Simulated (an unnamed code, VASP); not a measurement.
## MgO, level by level in two programs

```
Mg O
1.0
     3.37266    0.00000    0.00000
    -1.68633    2.92081    0.00000
     0.00000    0.00000    5.08061
Mg O
2 2
Direct
  0.66667 0.33333 0.50216
  0.33333 0.66667 0.00216
  0.66667 0.33333 0.90244
  0.33333 0.66667 0.40244
```

Single points on this cell with VASP 6.6.1 and the unnamed code. Each row is one pair of runs. Alike in all rows: spin: off; k mesh: 9 × 9 × 6; smearing: fermi-dirac, width 0.05 eV; the unnamed code's potentials, cutoff: unnamed-code PAW, 420 eV.

```csv
level,"VASP's potentials, cutoff","gap on the k mesh at the Fermi level (eV), VASP","gap on the k mesh at the Fermi level (eV), the unnamed code","least direct gap on the mesh (eV), VASP","least direct gap on the mesh (eV), the unnamed code","rms of the force components (eV/Å), VASP","rms of the force components (eV/Å), the unnamed code"
LDA,"VASP PAW LDA potentials, release 64 (Mg, O), 520 eV",3.05,3.05,3.05,3.05,0.059,0.051
PBEsol,"VASP PAW PBE potentials, release 64 (Mg, O), 520 eV",3.04,3.04,3.04,3.04,0.035,0.034
LDA,"VASP PAW LDA potentials, release 64 (Mg_sv, O), 600 eV",3.06,3.05,3.06,3.05,0.047,0.051
```

Gap on the k mesh at the fermi level (eV): the two programs differ by at most 0.012; least direct gap on the mesh (eV): the two programs differ by at most 0.012; rms of the force components (eV/Å): the two programs differ by at most 0.0077.

VASP's potentials hold 16 valence electrons a cell and the unnamed code's 32 in some rows, so a difference there can come from the potentials and not from the codes.

Noted on VASP's runs: the cutoff is short for stress, so the pressure is rough. Noted on the unnamed code's runs: odd divisions of the mesh miss points on the zone boundary, where band edges often lie, so the gap on the mesh can be too wide.

Checking the settings:

There is a fault in the input of one of the VASP runs behind these results (MgO, LDA, 9×9×6 mesh, Mg_sv). ENCUT = 600 eV leaves little margin over the default cutoff (ENMAX) of the Mg_sv potential. An incomplete basis shows most in the stress, where it acts as a false pressure (Pulay stress), and so also in a relaxed cell. The usual choice for stresses is about 1.3 times the largest ENMAX.

So the calculation was run again with this line in the INCAR, and nothing else changed:

```
ENCUT = 650
```

|  | first run | second run |
| --- | --- | --- |
| pressure (GPa) | -9.99 | -10.28 |
| gap on the k mesh (eV) | 3.06 | 3.06 |
| largest force on an atom (eV/Å) | 0.081 | 0.082 |

With the change the pressure falls by 0.29 GPa. As far as this setting goes, the second run's values are the better ones. The other settings and the input cell are as before, and weren't tested.

Both runs used VASP 6.6.1, the later one in a build with local bug fixes that don't change this comparison.

Launch commands:

- VASP: `mpirun -np 1 vasp_std > vasp.out`
- unnamed code (one of its runs): `dft run input.yaml --threads 1 --pin off --max-ram 3584MiB --backend cpu --events-out ev --progress --plain --runs-dir out`
